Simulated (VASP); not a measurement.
Mg2Ge2N: single point with PBE

The system is Mg2Ge2N.

```
CELL_PARAMETERS angstrom
3.15635 0.00000 0.00000
-1.57818 2.73348 0.00000
0.00000 0.00000 8.47359
ATOMIC_POSITIONS crystal
Mg 0.66667 0.33333 0.86583
Mg 0.33333 0.66667 0.13417
Ge 0.33333 0.66667 0.68412
Ge 0.66667 0.33333 0.31588
N 0.00000 0.00000 0.00000
```

- Program: VASP 6.6.1
- Task: single point
- Functional: PBE
- Potentials or basis: VASP PAW PBE potentials, release 64 (Mg_sv, Ge_d, N)
- Cutoff: 600 eV
- k mesh: 6 × 6 × 2
- Occupations: gaussian, width 0.1 eV
- Spin: no spin polarisation
- Dipole correction: no
- Further INCAR settings: ALGO = Normal; EDIFF = 1e-06; NBANDS = 34

```yaml
Pressure: 20.8 GPa
Largest_force: 5.137 eV/Å
```

Forces in eV/Å, atoms in the order of the input:
```
Mg   0.000  0.000  4.800
Mg   0.000  0.000 -4.800
Ge   0.000  0.000 -5.137
Ge   0.000  0.000  5.137
N    0.000  0.000  0.000
```

Stress tensor (GPa, compression positive):
```
20.14  0.00  0.00
 0.00 20.14  0.00
 0.00  0.00 22.12
```

Levels at points of the mesh, in eV from the Fermi level:
| k point | band 24 | band 25 | band 26 | band 27 | band 28 | band 29 |
| --- | --- | --- | --- | --- | --- | --- |
| (0.00, 0.00, 0.00) | -0.46 | -0.46 | 1.81 | 5.08 | 5.22 | 5.22 |
| (0.50, 0.00, 0.00) | -4.41 | -1.39 | -1.33 | 0.35 | 0.41 | 2.45 |
| (0.00, 0.00, 0.50) | -0.55 | -0.46 | -0.46 | 5.36 | 5.36 | 5.44 |
| (0.50, 0.00, 0.50) | -3.97 | -1.92 | -1.33 | -0.73 | 1.67 | 2.27 |

It took 58 s on 1 thread of Intel(R) Xeon(R) Platinum 8259CL CPU @ 2.50GHz (Skylake/Cascade Lake), on a shared host, peak memory 0.23 GiB.

Caveat: the k points lie up to 0.38 Å⁻¹ apart; the cutoff is under 1.25 times the usual one of these potentials, so pressure, stress and relaxed cells hold a basis-set (Pulay) error; forces of over 1 eV/Å act on the atoms, so gaps and moduli don't describe the material at rest.

Checking the settings:

There is a fault in the input of the VASP run above. ENCUT = 600 eV leaves little margin over the default cutoff (ENMAX) of the Mg_sv potential. An incomplete basis shows most in the stress, where it acts as a false pressure (Pulay stress), and so also in a relaxed cell. The usual choice for stresses is about 1.3 times the largest ENMAX.

The run was repeated with this line in the INCAR, and nothing else changed:

```
ENCUT = 650
```

|  | first run | second run |
| --- | --- | --- |
| pressure (GPa) | 20.80 | 20.59 |
| largest force on an atom (eV/Å) | 5.137 | 5.135 |

With the change the pressure falls by 0.21 GPa. As far as this setting goes, the second run's values are the better ones. The other settings and the input cell are as before, and weren't tested.

Both runs used VASP 6.6.1, the later one in a build with local bug fixes that don't change this comparison. The second took 39 s on one core of an Intel Xeon 6975P-C, on a shared host.

Command line:

```sh
cat potpaw_PBE.64/Mg_sv/POTCAR potpaw_PBE.64/Ge_d/POTCAR potpaw_PBE.64/N/POTCAR > POTCAR
mpirun -np 1 vasp_std > vasp.out
```
